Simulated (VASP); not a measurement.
# MgSnO2 (P4mm) in VASP: a series of runs, part 2 of 2

VASP 6.6.1. The steps go on from the part before.

## 3. Relaxation of cell and atoms, PBE

This run uses another cell than the first one, of 19.72 Å³/atom, 0.994 times its volume.

File INCAR:

```
SYSTEM = MgSnO2
  PREC = Normal
  ENCUT = 520
  EDIFF = 1E-5
  ISMEAR = 0
  SIGMA = 0.05
  LREAL = Auto
  LASPH = .True.
  NELM = 80
  ALGO = Fast
  ISIF = 3
  LWAVE = .False.
  LCHARG = .False.
  GGA = PE
  IBRION = 2
  NSW = 110
  EDIFFG = -0.03
  ISYM = 0
  KPAR = 4
```

File KPOINTS:

```
regular mesh
0
Gamma
  3 5 4
  0 0 0
```

File POSCAR:

```
MgSnO2
1.0
    7.7210591000     -0.0503052800     -0.0120758400
   -0.0251526400      3.8655178000     -0.0480312100
   -0.0080853600     -0.0643184600      5.2875394200
Mg Sn O
2 2 4
Direct
    0.9929619800      0.9968531100      0.9315973300
    0.5160397300      0.0259869500      0.8823305200
    0.2439178000      0.4772103300      0.1850158500
    0.7524810800      0.5061127100      0.2374782800
    0.2507367900      0.0000926500      0.0009098800
    0.7615592900      0.0073568700      0.9587692600
    0.9950038500      0.4542034800      0.9998784300
    0.4926103400      0.4683296700      0.9988347100
```

Potentials or basis: VASP PAW PBE potentials, release 64 (Mg, Sn_d, O).

The run is started by

```sh
$ cat potpaw_PBE.64/Mg/POTCAR potpaw_PBE.64/Sn_d/POTCAR potpaw_PBE.64/O/POTCAR > POTCAR
$ mpirun -np 4 vasp_std > vasp.out
```

OUTCAR:

```text
SYSTEM = MgSnO2
   PREC = Normal
   ENCUT = 520
   EDIFF = 1E-5
   ISMEAR = 0
   LREAL = Auto
   LASPH = .True.
   NELM = 80
   ISIF = 3
   GGA = PE
   IBRION = 2
   NSW = 110
   EDIFFG = -0.03
   ISYM = 0

 ion  position               nearest neighbor table
   1  0.993  0.997  0.932-   6 1.79   7 1.80   5 2.02   7 2.14   3 2.96   4 3.12   3 3.13   4 3.15

   2  0.516  0.026  0.882-   8 1.81   6 1.94   5 2.15   8 2.26   3 3.16   4 3.17   4 3.34   3 3.40

   3  0.244  0.477  0.185-   5 2.07   7 2.15   8 2.16   5 2.27   1 2.96   1 3.13   2 3.16   2 3.40

   4  0.752  0.506  0.237-   7 2.27   8 2.37   6 2.40   6 2.46   1 3.12   1 3.15   2 3.17   2 3.34

   5  0.251  0.000  0.001-   1 2.02   3 2.07   2 2.15   3 2.27
   6  0.762  0.007  0.959-   1 1.79   2 1.94   4 2.40   4 2.46
   7  0.995  0.454  1.000-   1 1.80   1 2.14   3 2.15   4 2.27
   8  0.493  0.468  0.999-   2 1.81   3 2.16   2 2.26   4 2.37

IMPORTANT INFORMATION: All symmetrisations will be switched off!
NOSYMM: (Re-)initialisation of all symmetry stuff for point group C_1.

----------------------------------------------------------------------------------------

                                     Primitive cell

  volume of cell :     157.7804

  direct lattice vectors                    reciprocal lattice vectors
     7.721059100 -0.050305280 -0.012075840     0.129521744  0.000845377  0.000208339
    -0.025152640  3.865517800 -0.048031210     0.001690754  0.258747697  0.003150033
    -0.008085360 -0.064318460  5.287539420     0.000311164  0.002352356  0.189152976

  length of vectors
     7.721232419  3.865898022  5.287936777     0.129524671  0.258772394  0.189167858

  position of ions in fractional coordinates (direct lattice)
     0.992961980  0.996853110  0.931597330
     0.516039730  0.025986950  0.882330520
     0.243917800  0.477210330  0.185015850
     0.752481080  0.506112710  0.237478280
     0.250736790  0.000092650  0.000909880
     0.761559290  0.007356870  0.958769260
     0.995003850  0.454203480  0.999878430
     0.492610340  0.468329670  0.998834710

  ion indices of the primitive-cell ions
   primitive index   ion index
                 1           1
                 2           2
                 3           3
                 4           4
                 5           5
                 6           6
                 7           7
                 8           8

----------------------------------------------------------------------------------------

 KPOINTS: regular mesh

Automatic generation of k-mesh.
 Grid dimensions read from file:
 generate k-points for:    3    5    4

 Generating k-lattice:

  Cartesian coordinates                     Fractional coordinates (reciprocal lattice)
     0.043173915  0.000281792  0.000069446     0.333333333  0.000000000  0.000000000
     0.000338151  0.051749539  0.000630007     0.000000000  0.200000000  0.000000000
     0.000077791  0.000588089  0.047288244     0.000000000  0.000000000  0.250000000

  Length of vectors
     0.043174890  0.051754479  0.047291965

[... 39 lines left out ...]
   dimension x,y,z NGXF=    96 NGYF=   48 NGZF=   60
   ions per type =               2   2   4
   NGX,Y,Z   is equivalent  to a cutoff of  10.33, 10.32,  9.43 a.u.
   NGXF,Y,Z  is equivalent  to a cutoff of  20.67, 20.64, 18.86 a.u.
 SYSTEM =  MgSnO2
   PREC   = normal    normal or accurate (medium, high low for compatibility)
   ISTART =      0    job   : 0-new  1-cont  2-samecut
   ICHARG =      2    charge: 1-file 2-atom 10-const
   ISPIN  =      1    spin polarized calculation?
   LNONCOLLINEAR =      F non collinear calculations
   LSORBIT =      F    spin-orbit coupling
   LASPH  =      T    aspherical Exc in radial PAW
   ENCUT  =  520.0 eV  38.22 Ry    6.18 a.u.  14.36  7.19  9.83*2*pi/ulx,y,z
   NELM   =     80;   NELMIN=  2; NELMDL= -5     # of ELM steps
   EDIFF  = 0.1E-04   stopping-criterion for ELM
   LREAL  =      T    real-space projection
   EDIFFG = -.3E-01   stopping-criterion for IOM
   NSW    =    110    number of steps for IOM
   IBRION =      2    ionic relax: 0-MD 1-quasi-New 2-CG
   NFREE  =      1    steps in history (QN), initial steepest desc. (CG)
   ISIF   =      3    stress and relaxation
   ISYM   =      0    0-nonsym 1-usesym 2-fastsym
   POTIM  = 0.5000    time-step for ionic-motion
   TEBEG  =    0.0;   TEEND  =   0.0 temperature during run
   PSTRESS=    0.0 pullay stress
   NELECT =      56.0000    total number of electrons
   NUPDOWN=      -1.0000    fix difference up-down
   EMIN   =  10.00;   EMAX   =-10.00  energy-range for DOS
   EFERMI =   0.00;   METHOD = LEGACY
   ISMEAR =     0;   SIGMA  =   0.05  broadening in eV -4-tet -1-fermi 0-gaus
   EFERMI_NEDOS =   21; number of points for ismear=-14 and -15
   IALGO  =     68    algorithm
   IMIX   =      4    mixing-type and parameters
     AMIX     =   0.40;   BMIX     =  1.00
     AMIX_MAG =   1.60;   BMIX_MAG =  1.00
  volume/ion in A,a.u.               =      19.72       133.09
  Fermi-wavevector in a.u.,A,eV,Ry     =   1.159097  2.190376 18.279513  1.343506
  Thomas-Fermi vector in A             =   2.295693
   LORBIT       =      0    0 simple, 1 ext, 2 COOP (PROOUT), +10 PAW based schemes
   GGA     = PE    functional components
   LHFCALC =     F    Hartree Fock is set to
   AEXX    =    0.0000 exact exchange contribution
   IVDW    =     0    specifies the selected vdW correction
   LEPSILON=     F    determine dielectric tensor
   LRPA    =     F    only Hartree local field effects (RPA)
 conjugate gradient relaxation of ions
 non-spin polarized calculation
 RMM-DIIS sequential band-by-band and
 Gauss-broadening in eV      SIGMA  =   0.05
  energy-cutoff  :      520.00
  volume of cell :      157.78
 maximum number of plane-waves:      4269
   NGX = 29   NGY = 15   NGZ = 19

--------------------------------------- Ionic step        1  -------------------------------------------

 number of electron      56.0000039 magnetization

 Free energy of the ion-electron system (eV)
  ---------------------------------------------------
  ext. energy  EPLUGINS =         0.00000000
  ---------------------------------------------------
  free energy    TOTEN  =       -43.14571885 eV

  energy without entropy =      -43.14571885  energy(sigma->0) =      -43.14571885

------------------------ aborting loop because EDIFF is reached ----------------------------------------

  FORCE on cell =-STRESS in cart. coord.  units (eV):
  Direction    XX          YY          ZZ          XY          YZ          ZX
  --------------------------------------------------------------------------------------
  -------------------------------------------------------------------------------------
  Total        5.6066457      7.0604231     -1.2746887      1.1139936      3.3561822      0.4233863
  in kB       56.9325628     71.6949132    -12.9437986     11.3120240     34.0802790      4.2992672
  external PRESSURE =      38.5612258 kB  Pullay stress =       0.0000000 kB
[... 107 lines left out ...]
  FREE ENERGIE OF THE ION-ELECTRON SYSTEM (eV)
  ---------------------------------------------------
  free  energy   TOTEN  =       -44.2679433549 eV

  energy  without entropy=      -44.2679433549  energy(sigma->0) =      -44.26794335

[... ionic steps 4 to 18 ...]

--------------------------------------- Ionic step       19  -------------------------------------------

 number of electron      55.9999956 magnetization

------------------------ aborting loop because EDIFF is reached ----------------------------------------
[... 79 lines left out ...]
--------------------------------------- Ionic step       21  -------------------------------------------

 number of electron      55.9999958 magnetization

 Free energy of the ion-electron system (eV)
  ---------------------------------------------------
  ext. energy  EPLUGINS =         0.00000000
  ---------------------------------------------------
  free energy    TOTEN  =       -44.68278302 eV

  energy without entropy =      -44.68278302  energy(sigma->0) =      -44.68278302

 E-fermi :   2.5845     XC(G=0):  -8.3431

 val. band max:        2.3207040626   @ k =   0.0000   0.0000   0.5000
 cond. band min:       4.0247146111   @ k =   0.0000   0.0000   0.5000
 fundamental gap:      1.7040105486
 Fermi energy:         2.5845266651

 k-point     1 :       0.0000    0.0000    0.0000
  band No.  band energies     occupation
      1     -18.1248      2.00000
      2     -18.0262      2.00000
      3     -18.0206      2.00000
      4     -17.8784      2.00000
      5     -17.8704      2.00000
      6     -17.8673      2.00000
[... 853 lines left out ...]
     32       7.6923      0.00000
     33       7.7368      0.00000

 [... further k-points ...]
[... 5 lines left out ...]
  --------------------------------------------------------------------------------------
  -------------------------------------------------------------------------------------
  Total       -0.1364738      0.0146724     -0.0560131      0.0053232     -0.0223225      0.0288865
  in kB       -1.3779014      0.1481395     -0.5655340      0.0537459     -0.2253785      0.2916517
  external PRESSURE =      -0.5984320 kB  Pullay stress =       0.0000000 kB
[... 23 lines left out ...]
  FREE ENERGIE OF THE ION-ELECTRON SYSTEM (eV)
  ---------------------------------------------------
  free  energy   TOTEN  =       -44.6827830161 eV

  energy  without entropy=      -44.6827830161  energy(sigma->0) =      -44.68278302

 reached required accuracy - stopping structural energy minimisation
```

Run time: 6.1 min. Hardware: 4 MPI ranks of AMD EPYC 7R13 (Zen 3), shared host; peak memory 0.24 GiB.

What came out:

```yaml
Free_energy: -44.6828 eV
Relaxed_volume: 19.84 Å³/atom
Relaxed_cell: a = 7.839 Å, b = 3.877 Å, c = 5.224 Å, α = 90.29°, β = 88.66°, γ = 90.01°
Space_group_after_relaxing_to_0.05_Å: Pm (No. 6)
Energy_gained_by_relaxing: 192.1 meV/atom
Ionic_steps: 21
Pressure_after_relaxing: -0.1 GPa
Largest_force_after_relaxing: 0.028 eV/Å
Band_gap_on_the_k_mesh: 1.70 eV, direct
```

Forces on the atoms (eV/Å):
```
Mg   0.021 -0.010 -0.001
Mg  -0.004  0.002  0.009
Sn  -0.025  0.007 -0.009
Sn  -0.013  0.009 -0.011
O   -0.004 -0.001  0.010
O    0.014  0.002  0.013
O    0.000 -0.010 -0.009
O    0.011  0.002 -0.002
```

Stress tensor (GPa, compression positive):
```
-0.14  0.01  0.03
 0.01  0.01 -0.02
 0.03 -0.02 -0.06
```

Step by step:
| step | energy change (eV) | largest force (eV/Å) | pressure (GPa) | volume (Å³) |
| --- | --- | --- | --- | --- |
| 1 | 0.0000 | 3.7180 | 3.86 | 157.78 |
| 2 | -0.9784 | 1.6132 | -4.17 | 168.68 |
| 3 | -1.1222 | 1.7248 | -2.99 | 165.11 |
| 4 | -1.4355 | 0.8615 | 0.39 | 158.09 |
| 5 | -1.4406 | 0.8887 | 0.93 | 157.18 |
| 6 | -1.5150 | 0.3504 | -0.06 | 158.25 |
| 7 | -1.5157 | 0.3850 | -0.07 | 158.36 |
| 8 | -1.5277 | 0.1494 | -0.11 | 158.27 |
| 9 | -1.5295 | 0.1628 | -0.09 | 158.23 |
| 10 | -1.5328 | 0.0834 | 0.16 | 157.93 |
| 11 | -1.5332 | 0.0835 | 0.24 | 157.81 |
| 12 | -1.5348 | 0.0514 | -0.06 | 158.45 |
| 13 | -1.5348 | 0.0562 | -0.15 | 158.55 |
| 14 | -1.5356 | 0.0608 | -0.08 | 158.51 |
| 15 | -1.5357 | 0.0660 | -0.05 | 158.49 |
| 16 | -1.5362 | 0.0448 | 0.10 | 158.30 |
| 17 | -1.5362 | 0.0453 | 0.06 | 158.29 |
| 18 | -1.5362 | 0.0472 | 0.14 | 158.25 |
| 19 | -1.5365 | 0.0375 | 0.06 | 158.41 |
| 20 | -1.5367 | 0.0391 | 0.00 | 158.58 |
| 21 | -1.5371 | 0.0276 | -0.06 | 158.69 |

Final structure:
```
CELL_PARAMETERS angstrom
7.83827 -0.00073 0.09172
0.00005 3.87661 -0.00945
0.06084 -0.01340 5.22314
ATOMIC_POSITIONS crystal
Mg 0.00245 0.99167 0.91036
Mg 0.50255 0.99093 0.89798
Sn 0.25109 0.49316 0.20544
Sn 0.74535 0.49293 0.20434
O 0.25174 0.99192 0.99104
O 0.75052 0.99169 0.98952
O 0.00084 0.49225 0.00545
O 0.50076 0.49159 0.99067
```

Caveat: spin-orbit coupling is left out, which moves the levels of the heavy elements; an odd mesh through Γ misses points on the zone boundary, where band edges often lie.

A closer look at the VASP input:

There is a warning in the output of the VASP run above:

```
You have a (more or less) 'small supercell' and for smaller cells
it is recommended to use the reciprocal-space projection scheme!
The real-space optimization is not efficient for small cells and it
is also less accurate ...
Therefore, set LREAL=.FALSE. in the INCAR file.
```

LREAL = Auto evaluates the projectors on a real-space grid. That approximation is meant to save time in large cells, and LREAL = .FALSE. avoids its error.

The run was repeated with this line in the INCAR, and nothing else changed:

```
LREAL = .FALSE.
```

The warning no longer appears.

|  | first run | second run |
| --- | --- | --- |
| energy per atom, σ → 0 (eV) | -5.5853 | -5.6602 |
| relaxed volume per atom (Å³) | 19.84 | 17.39 |
| gap on the k mesh (eV) | 1.70 | 1.87 |

The two relaxations end in noticeably different cells, so the difference may come largely from reaching another minimum, and not from the setting alone. The second run's values belong to that other cell.

Both runs used VASP 6.6.1, the later one in a build with local bug fixes that don't change this comparison. The second took 68 min on one core of an Intel Xeon Platinum 8259CL, on a shared host.
